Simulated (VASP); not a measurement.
Input of a VASP 6.6.1 run:

POSCAR

```
BiBrO
1.0
    3.9160000000      0.0000000000      0.0000000000
    0.0000000000      3.9160000000      0.0000000000
    0.0000000000      0.0000000000      8.0770000000
Bi Br O
2 2 2
Direct
    0.5000000000      0.0000000000      0.8460000000
    0.0000000000      0.5000000000      0.1540000000
    0.5000000000      0.0000000000      0.3470000000
    0.0000000000      0.5000000000      0.6530000000
    0.5000000000      0.5000000000      0.0000000000
    0.0000000000      0.0000000000      0.0000000000
```

INCAR.step1

```
ALGO = Fast ; EDIFF = 1E-8
ENCUT = 500 ; GGA = PS
ISMEAR = 0 ; KPAR = 4
LASPH = True ; LCHARG = False
LREAL = False ; LWAVE = True
NELM = 100 ; PREC = Accurate
SIGMA = 0.01
```

Contents of INCAR.step2:

```
ALGO = Exact ; EDIFF = 1E-8
ENCUT = 500 ; GGA = PS
ISMEAR = 0 ; ISTART = 1
KPAR = 4 ; LASPH = True
LCHARG = False ; LOPTICS = True
LREAL = False ; LWAVE = True
NBANDS = 399 ; NELM = 1
PREC = Accurate ; SIGMA = 0.01
```

INCAR.step3

```
ALGO = EVGW0 ; EDIFF = 1E-8
ENCUT = 500 ; ENCUTGW = 120
GGA = PS ; ISMEAR = 0
ISTART = 1 ; KPAR = 4
LASPH = True ; LCHARG = False
LREAL = False ; LWAVE = False
NBANDS = 399 ; NBANDSGW = 38
NELMGW = 1 ; NOMEGA = 50
PREC = Accurate ; PRECFOCK = Fast
SIGMA = 0.01
```

The input KPOINTS:

```
k-points
0
Gamma
  4 4 2
```

Potentials or basis: VASP PAW PBE potentials, release 64 (Bi_d_GW, Br_GW, O_GW).

Launch:

```bash
$ cat potpaw_PBE.64/Bi_d_GW/POTCAR potpaw_PBE.64/Br_GW/POTCAR potpaw_PBE.64/O_GW/POTCAR > POTCAR
$ cp INCAR.step1 INCAR
$ mpirun -np 4 vasp_std > vasp.out
$ cp INCAR.step2 INCAR
$ mpirun -np 4 vasp_std > vasp.out
$ cp INCAR.step3 INCAR
$ mpirun -np 4 vasp_std > vasp.out
```

(1) Estimate the quasiparticle gap.

(2) Predict the least direct quasiparticle gap.

(3) What does it give for the band gap on the k mesh, mean-field level?

Answers

(1) 3.85 eV.

(2) 4.17 eV.

(3) 2.19 eV, indirect (least direct gap 2.27 eV).

Caveat: screening cutoff and mesh are small and nothing is extrapolated, so the quasiparticle values aren't converged; spin-orbit coupling is left out, which as a rule narrows the gap of such compounds by several tenths of an eV.

The VASP run behind this (6 atoms in its input) took 18 min of wall time on 4 MPI ranks of Intel Xeon Platinum 8488C (Sapphire Rapids). The host was shared, so the time is rough.

Checking the settings:

There is a warning in the output of the VASP run above:

```
Automatic setting of frequency mesh for GW failed. Frequency mesh
properly not suitable for determining QP energies. Consider
increasing number of kpoints.
```

The frequency grid, with NOMEGA = 50 and OMEGAMAX left to VASP, is too coarse for a Kohn–Sham gap of 2.19 eV. The warning speaks of k-points, but it appears when OMEGAMAX/NOMEGA is more than about half the Kohn–Sham gap, and a denser frequency grid ends it on the same k mesh.

So the calculation was run again with these lines in the INCAR, all else as before:

```
NOMEGA = 96
OMEGAMAX = 30
```

The warning no longer appears. A third run, with NOMEGA = 192, tests whether that is enough.

|  | first run | second run | third run |
| --- | --- | --- | --- |
| quasiparticle gap (eV) | 3.85 | 3.16 | 3.15 |
| least direct quasiparticle gap (eV) | 4.17 | 3.43 | 3.42 |

The coarse grid made the gap 0.69 eV wider than the second run's. Refining further moves it by only 0.01 eV, so about 3.15 eV is the value to keep from these settings. The k mesh, the bands and the response cutoff are unchanged, so this says nothing about their convergence.

All runs used VASP 6.6.1, the later ones in a build with local bug fixes that don't change this comparison. The second took 44 min on one core of an Intel Xeon 6975P-C, on a shared host.
